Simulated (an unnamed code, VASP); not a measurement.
# Al2ZnS4: VASP beside the unnamed code

Wanted: the spread between two codes on one cell, functional and k mesh. The cell is taken from a series of runs on this material, whose earlier steps may have relaxed, scaled, displaced or heated it; both programs get it as it stands.

Main program and level: unnamed code; plane waves, with VASP 6.6.1 beside it; LDA.

### Step 1. The starting structure

The structure is cubic, space group Fd-3m (No. 227). The conventional cell has a = 10.005 Å, b = 10.005 Å, c = 10.005 Å, α = 90.00°, β = 90.00°, γ = 90.00°. Nearest to Al lie 6 S at 2.41 Å. Nearest to Zn lie 4 S at 2.33 Å. S has 1 Zn at 2.33 Å and 3 Al at 2.41 Å nearest. Farther neighbours and most contacts between anions are not listed.

As a file:

```xyz
14
Lattice="0.0000 5.0025 5.0025 5.0025 0.0000 5.0025 5.0025 5.0025 0.0000" Properties=species:S:1:pos:R:3 pbc="T T T"
Al    6.2531    6.2531    6.2531
Al    6.2531    3.7519    3.7519
Al    3.7519    3.7519    6.2531
Al    3.7519    6.2531    3.7519
Zn    0.0000    0.0000    0.0000
Zn    2.5013    2.5013    2.5013
S     8.6623    8.6623    8.6623
S     3.8440    6.1610    6.1610
S     6.3452    6.3452    8.6623
S     6.1610    3.8440    6.1610
S     8.6623    6.3452    6.3452
S     3.8440    3.8440    3.8440
S     6.3452    8.6623    6.3452
S     6.1610    6.1610    3.8440
```

### Step 2. VASP: G0W0 gap, LDA

Quasiparticle shifts depend on high empty states and on the cores, so they are the hardest test of two PAW sets.

Lines of VASP's logs that name or quote its potential files are left out.

The run reads the wave functions of an earlier VASP run, which isn't shown here.

Contents of INCAR:

```
SYSTEM = Al2ZnS4
PREC = Accurate
ENCUT = 430
ISMEAR = 0
SIGMA = 0.01
LREAL = .FALSE.
GGA = CA
NBANDS = 1094
ALGO = EVGW0
NELMGW = 1
ENCUTGW = 150
NOMEGA = 64
PRECFOCK = Fast
NBANDSGW = 58
LWAVE = .FALSE.
LCHARG = .FALSE.
```

Contents of POSCAR:

```
Al2ZnS4
1.0
    0.0000000000      5.0025000000      5.0025000000
    5.0025000000      0.0000000000      5.0025000000
    5.0025000000      5.0025000000      0.0000000000
Al Zn S
4 2 8
Direct
    0.6250000000      0.6250000000      0.6250000000
    0.1250000000      0.6250000000      0.6250000000
    0.6250000000      0.6250000000      0.1250000000
    0.6250000000      0.1250000000      0.6250000000
    0.0000000000      0.0000000000      0.0000000000
    0.2500000000      0.2500000000      0.2500000000
    0.8657944434      0.8657944434      0.8657944434
    0.8473833302      0.3842055566      0.3842055566
    0.8657944434      0.8657944434      0.4026166698
    0.3842055566      0.8473833302      0.3842055566
    0.4026166698      0.8657944434      0.8657944434
    0.3842055566      0.3842055566      0.3842055566
    0.8657944434      0.4026166698      0.8657944434
    0.3842055566      0.3842055566      0.8473833302
```

Contents of KPOINTS:

```
Automatic mesh
0
Gamma
2 2 2
0 0 0
```

PAW data sets: Al_GW, Zn_sv_GW and S_GW (LDA family, release 64).

Command:

```sh
export OMP_NUM_THREADS=4
mpirun -np 1 vasp_std
```

Numbers of over 12 decimals in the logs are rounded to 6 here.

Output:

```text
[banner, memory and clock lines left out]
running    1 mpi-ranks, on    1 nodes
 distrk:  each k-point on    1 cores,    1 groups
 distr:  one band on    1 cores,    1 groups
 Offloading initialized ...    1 GPUs detected
 POSCAR found type information on POSCAR AlZnS
 POSCAR found :  3 types and      14 ions
|                                                                             |
|           W    W    AA    RRRRR   N    N  II  N    N   GGGG   !!!           |
|           W    W   A  A   R    R  NN   N  II  NN   N  G    G  !!!           |
|           W    W  A    A  R    R  N N  N  II  N N  N  G       !!!           |
|           W WW W  AAAAAA  RRRRR   N  N N  II  N  N N  G  GGG   !            |
|           WW  WW  A    A  R   R   N   NN  II  N   NN  G    G                |
|           W    W  A    A  R    R  N    N  II  N    N   GGGG   !!!           |
|                                                                             |
|     The default for ENCUTGWSOFT is different in this version of VASP.       |
|     please manually set ENCUTGWSOFT =150 in the INCAR file.                 |
|                                                                             |

 LDA part: xc-table for (Slater(with rela. corr.)+CA(PZ))
 , standard interpolation
 found WAVECAR, reading the header
 POSCAR, INCAR and KPOINTS ok, starting setup
 FFT: planning ... GRIDC
 FFT: planning ... GRID_SOFT
 FFT: planning ... GRID
 reading WAVECAR
 the WAVECAR file was read successfully
 initial charge from wavefunction

 The Fermi energy was updated, please check that it is located mid-gap
 values below the HOMO (VB) or above the LUMO (CB) will cause erroneous energies
 E-fermi :   5.4731

 calculate exact exchange contribution
 the WAVEDER file was read successfully
|                                                                             |
|           W    W    AA    RRRRR   N    N  II  N    N   GGGG   !!!           |
|           W    W   A  A   R    R  NN   N  II  NN   N  G    G  !!!           |
|           W    W  A    A  R    R  N N  N  II  N N  N  G       !!!           |
|           W WW W  AAAAAA  RRRRR   N  N N  II  N  N N  G  GGG   !            |
|           WW  WW  A    A  R   R   N   NN  II  N   NN  G    G                |
|           W    W  A    A  R    R  N    N  II  N    N   GGGG   !!!           |
|                                                                             |
|     Automatic setting of frequency mesh for GW failed. Frequency mesh       |
|     properly not suitable for determining QP energies. Consider             |
|     increasing number of kpoints.                                           |
|                                                                             |

energies w=
    0.000    0.000    1.334    0.000    2.666    0.000    3.991    0.000
    5.309    0.000    6.616    0.000    7.910    0.000    9.190    0.000
   10.455    0.000   11.703    0.000   12.935    0.000   14.150    0.000
   15.349    0.000   16.532    0.000   17.700    0.000   18.854    0.000
   19.996    0.000   21.128    0.000   22.250    0.000   23.365    0.000
   24.475    0.000   25.582    0.000   26.688    0.000   27.795    0.000
   28.907    0.000   30.025    0.000   31.152    0.000   32.292    0.000
   33.447    0.000   34.621    0.000   35.817    0.000   37.040    0.000
   38.294    0.000   39.583    0.000   40.912    0.000   42.289    0.000
   43.718    0.000   45.207    0.000   46.764    0.000   48.399    0.000
   50.121    0.000   51.944    0.000   53.882    0.000   55.950    0.000
   58.168    0.000   60.559    0.000   63.150    0.000   65.973    0.000
   69.069    0.000   72.484    0.000   76.278    0.000   80.526    0.000
   85.321    0.000   90.784    0.000   97.071    0.000  104.392    0.000
  113.027    0.000  123.372    0.000  135.989    0.000  151.716    0.000
  171.852    0.000  198.527    0.000  235.498    0.000  290.060    0.000
 responsefunction array rank=    1056
 LDA part: xc-table for (Slater(with rela. corr.)+CA(PZ))
 , standard interpolation

 allocating  64 responsefunctions rank=  1056
 shmem allocating  64 responsefunctions rank=  1056
 response function shared by NCSHMEM nodes    1
 Doing            64  frequencies on each core in blocks of            64
NQ=   1    0.0000    0.0000    0.0000,
|.........|.........|.........|.........|.........|.........|.........|.........
 performed       1215000 updates of chi_q(r,r)
 total number of BLAS operations      10460.43 Gflops
NQ=   2    0.5000    0.0000    0.0000,
|.........|.........|.........|.........|.........|.........|.........|.........
 performed       3065000 updates of chi_q(r,r)
 total number of BLAS operations      26968.30 Gflops
NQ=   3    0.5000    0.5000    0.0000,
|.........|.........|.........|.........|.........|.........|.........|.........
 performed       4788000 updates of chi_q(r,r)
 total number of BLAS operations      41710.06 Gflops
 resolving degeneracies of screened two electron integrals

 calculate QP shifts <psi_nk| G(iteration)W_0 |psi_nk>: iteration 1
 entering main loop
```

Hardware: 1 × NVIDIA H100 80GB HBM3 (shared with other runs) with 1 MPI rank × 4 threads of AMD EPYC 7R13 (Zen 3), shared host.

OUTCAR, selected parts (step 2):

```text
ion  position               nearest neighbor table
   1  0.625  0.625  0.625-   8 2.41  10 2.41  11 2.41  13 2.41   9 2.41  14 2.41
   2  0.125  0.625  0.625-   7 2.41  12 2.41  10 2.41   9 2.41  13 2.41  14 2.41
   3  0.625  0.625  0.125-   7 2.41  12 2.41  10 2.41  11 2.41   8 2.41  13 2.41
   4  0.625  0.125  0.625-   7 2.41  12 2.41   9 2.41  11 2.41   8 2.41  14 2.41
   5  0.000  0.000  0.000-   9 2.33  11 2.33  13 2.33   7 2.33
   6  0.250  0.250  0.250-   8 2.33  10 2.33  14 2.33  12 2.33
   7  0.866  0.866  0.866-   5 2.33   3 2.41   4 2.41   2 2.41
   8  0.847  0.384  0.384-   6 2.33   1 2.41   4 2.41   3 2.41
   9  0.866  0.866  0.403-   5 2.33   1 2.41   4 2.41   2 2.41
  10  0.384  0.847  0.384-   6 2.33   1 2.41   3 2.41   2 2.41
  11  0.403  0.866  0.866-   5 2.33   1 2.41   4 2.41   3 2.41
  12  0.384  0.384  0.384-   6 2.33   3 2.41   4 2.41   2 2.41
  13  0.866  0.403  0.866-   5 2.33   1 2.41   3 2.41   2 2.41
  14  0.384  0.384  0.847-   6 2.33   1 2.41   4 2.41   2 2.41

  LATTYP: Found a face centered cubic cell.
 ALAT       =    10.0050000000

 Subroutine GETGRP returns: Found 48 space group operations
 (whereof 24 operations were pure point group operations)

The static configuration has the point symmetry T_d .
 The point group associated with its full space group is O_h .

 Found      3 irreducible k-points:

   k-points           NKPTS =      3   k-points in BZ     NKDIM =      8   number of bands    NBANDS=   1094

   dimension x,y,z NGX =    48 NGY =   48 NGZ =   48
   dimension x,y,z NGXF=    96 NGYF=   96 NGZF=   96

   ENCUT  =  430.0 eV  31.60 Ry    5.62 a.u.  11.96 11.96 11.96*2*pi/ulx,y,z

   NELECT =     100.0000    total number of electrons

  energy-cutoff  :      430.00
  volume of cell :      250.38
      direct lattice vectors                 reciprocal lattice vectors
     0.000000000  5.002500000  5.002500000    -0.099950025  0.099950025  0.099950025
     5.002500000  0.000000000  5.002500000     0.099950025 -0.099950025  0.099950025
     5.002500000  5.002500000  0.000000000     0.099950025  0.099950025 -0.099950025

 k-points in reciprocal lattice and weights: Automatic mesh
   0.00000000  0.00000000  0.00000000       0.125
   0.50000000  0.00000000  0.00000000       0.500
   0.50000000  0.50000000  0.00000000       0.375

 E-fermi :   5.4731

 QP shifts <psi_nk| G(iteration)W_0 |psi_nk>: iteration 1
 for sc-GW calculations column KS-energies equals QP-energies in previous step
 and V_xc(KS)=  KS-energies - (<T + V_ion + V_H > + <T+V_H+V_ion>^1  + <V_x>^1)
 k-point   1 :       0.0000    0.0000    0.0000
  band No.  KS-energies  QP-energies   sigma(KS)   V_xc(KS)     V^pw_x(r,r')   Z            occupation Imag(sigma)
    ...
     47       3.9435       3.1316     -14.4313     -13.3847     -16.2624       0.7757       2.0000       0.3882
     48       4.3233       3.5377     -15.3750     -14.3685     -17.2479       0.7806       2.0000       0.3658
     49       4.3233       3.5377     -15.3750     -14.3685     -17.2479       0.7806       2.0000       0.3658
     50       4.3233       3.5377     -15.3750     -14.3685     -17.2479       0.7806       2.0000       0.3658
     51       6.6228       7.3016     -10.0050     -10.8494      -6.5137       0.8039       0.0000      -0.3439
     52       6.6228       7.3016     -10.0050     -10.8494      -6.5137       0.8039       0.0000      -0.3439
     53       6.6228       7.3016     -10.0050     -10.8494      -6.5137       0.8039       0.0000      -0.3439
     54       6.7257       7.5754     -11.0824     -12.1405      -7.0941       0.8031       0.0000      -0.3613
    ...

 k-point   2 :       0.5000    0.0000    0.0000
  band No.  KS-energies  QP-energies   sigma(KS)   V_xc(KS)     V^pw_x(r,r')   Z            occupation Imag(sigma)
    ...
     47       4.0146       3.2241     -15.0768     -14.0619     -16.9497       0.7789       2.0000       0.3753
     48       4.0146       3.2241     -15.0768     -14.0619     -16.9497       0.7789       2.0000       0.3753
     49       4.0510       3.2574     -15.0135     -13.9931     -16.8829       0.7778       2.0000       0.3769
     50       4.0510       3.2574     -15.0135     -13.9931     -16.8829       0.7778       2.0000       0.3769
     51       7.5855       8.3415      -9.9934     -10.9330      -6.0962       0.8045       0.0000      -0.3811
     52       7.7485       8.6090     -10.6061     -11.6814      -6.5787       0.8002       0.0000      -0.3916
     53       7.9955       8.7939      -9.9068     -10.9063      -6.0042       0.7988       0.0000      -0.3963
     54       7.9955       8.7939      -9.9068     -10.9063      -6.0042       0.7988       0.0000      -0.3963
    ...

 k-point   3 :       0.5000    0.5000    0.0000
  band No.  KS-energies  QP-energies   sigma(KS)   V_xc(KS)     V^pw_x(r,r')   Z            occupation Imag(sigma)
    ...
     47       3.7240       2.9295     -14.9915     -13.9714     -16.8927       0.7788       2.0000       0.3851
     48       3.7240       2.9295     -14.9915     -13.9714     -16.8927       0.7788       2.0000       0.3851
     49       3.9201       3.1074     -14.7474     -13.6999     -16.6216       0.7758       2.0000       0.3857
     50       3.9201       3.1074     -14.7474     -13.6999     -16.6216       0.7758       2.0000       0.3857
     51       8.5899       9.4354     -10.3800     -11.4424      -6.3287       0.7958       0.0000      -0.4226
     52       8.5899       9.4354     -10.3800     -11.4424      -6.3287       0.7958       0.0000      -0.4226
     53       8.8958       9.7296     -10.6095     -11.6621      -6.5663       0.7921       0.0000      -0.4281
     54       8.8958       9.7296     -10.6095     -11.6621      -6.5663       0.7921       0.0000      -0.4281
    ...
```

### A fault in the set-up: too few frequencies

The log of VASP's run of step 2 holds a warning that should have been acted on:

```text
 -----------------------------------------------------------------------------
|                                                                             |
|           W    W    AA    RRRRR   N    N  II  N    N   GGGG   !!!           |
|           W    W   A  A   R    R  NN   N  II  NN   N  G    G  !!!           |
|           W    W  A    A  R    R  N N  N  II  N N  N  G       !!!           |
|           W WW W  AAAAAA  RRRRR   N  N N  II  N  N N  G  GGG   !            |
|           WW  WW  A    A  R   R   N   NN  II  N   NN  G    G                |
|           W    W  A    A  R    R  N    N  II  N    N   GGGG   !!!           |
|                                                                             |
|     Automatic setting of frequency mesh for GW failed. Frequency mesh       |
|     properly not suitable for determining QP energies. Consider             |
|     increasing number of kpoints.                                           |
|                                                                             |
 -----------------------------------------------------------------------------
```

With NOMEGA = 64 and the range left to VASP, the grid reaches 290 eV, and near 10 eV its points lie 1.27 eV apart. Its first step, 1.33 eV, is too large beside a starting gap of 2.30 eV. The warning suggests more k points, but the grid itself can be refined on the same mesh. Unless CSHIFT is set, fewer frequencies also mean a wider broadening of the response, and a wide broadening shifts the quasiparticle levels.

The cure is more frequencies, with the end of the grid's dense part (OMEGAMAX) set by hand. CSHIFT is fixed as well, or the broadening would change with every grid. After a fresh ground state and empty bands, the GW step runs with these changes:

```diff
-NBANDS = 1094
+NBANDS = 1098
-NOMEGA = 64
+NOMEGA = 384
+MAXMEM = 1400
+OMEGAMAX = 30
+CSHIFT = 0.2
```

MAXMEM only caps each rank's memory. NBANDS is rounded up to a multiple of the ranks. Started by `mpirun -np 18 vasp_std`, it gives these band edges in OUTCAR:

```text
 k-point   1 :       0.0000    0.0000    0.0000
  band No.  KS-energies  QP-energies   sigma(KS)   V_xc(KS)     V^pw_x(r,r')   Z            occupation Imag(sigma)
    ...
     50       4.3233       3.6449     -15.2561     -14.3685     -17.2479       0.7644       2.0000       0.0271
     51       6.6228       7.1355     -10.2024     -10.8494      -6.5137       0.7925       0.0000      -0.0361
```

All runs of the test:

| run | NOMEGA | OMEGAMAX (eV) | CSHIFT (eV) | spacing near 10 eV (eV) | grid warning | gap (eV) |
| --- | --- | --- | --- | --- | --- | --- |
| first run | 64 | default | default | 1.27 | yes | 3.764 |
| the same again | 64 | default | default | 1.26 | yes | 3.764 |
| test | 192 | 30 | 0.4 | 0.30 | no | 3.500 |
| test | 192 | 30 | 0.2 | 0.30 | no | 3.491 |
| rerun | 384 | 30 | 0.2 | 0.15 | no | 3.491 |

Doubling the grid from 192 to 384 points moves the gap by 1 meV, and the warning is gone. Halving the broadening from 0.4 to 0.2 eV moves it by 9 meV. The rerun is thus converged in the frequency integration to about 0.02 eV. Differences are taken before rounding. The first run was on 1 × NVIDIA H100 80GB HBM3 (shared with other runs) with 1 MPI rank × 4 threads of AMD EPYC 7R13 (Zen 3), shared host. The new runs used another build of VASP 6.6.1, on 18 MPI ranks of AMD EPYC (Zen 4) in a virtual machine, shared host.

The quasiparticle gap on this mesh is 3.49 eV, not 3.76 eV: the first grid put it 0.27 eV (8 %) too high. Any other number that rests on VASP's first quasiparticle levels is still that of the coarse grid. The reruns keep the bands, response cutoff and k mesh of the first, so they say nothing about convergence in those.

(Part 1 of 2 ends here.)

[Lines on the potential files, build, host, timing and source positions are cut from VASP's logs without a mark.]

[Logs are printed without paths, hosts, clocks, repeated set-up lines and the standing remarks that a program may print on its own settings, such as how far it seeks lower states.]

[Hosts, paths, dates, database ids (printed as entryN), source tags and the programs' standing remarks are cut or masked in the printed files.]

[VASP runs that did not converge can be left out without a line of their own.]
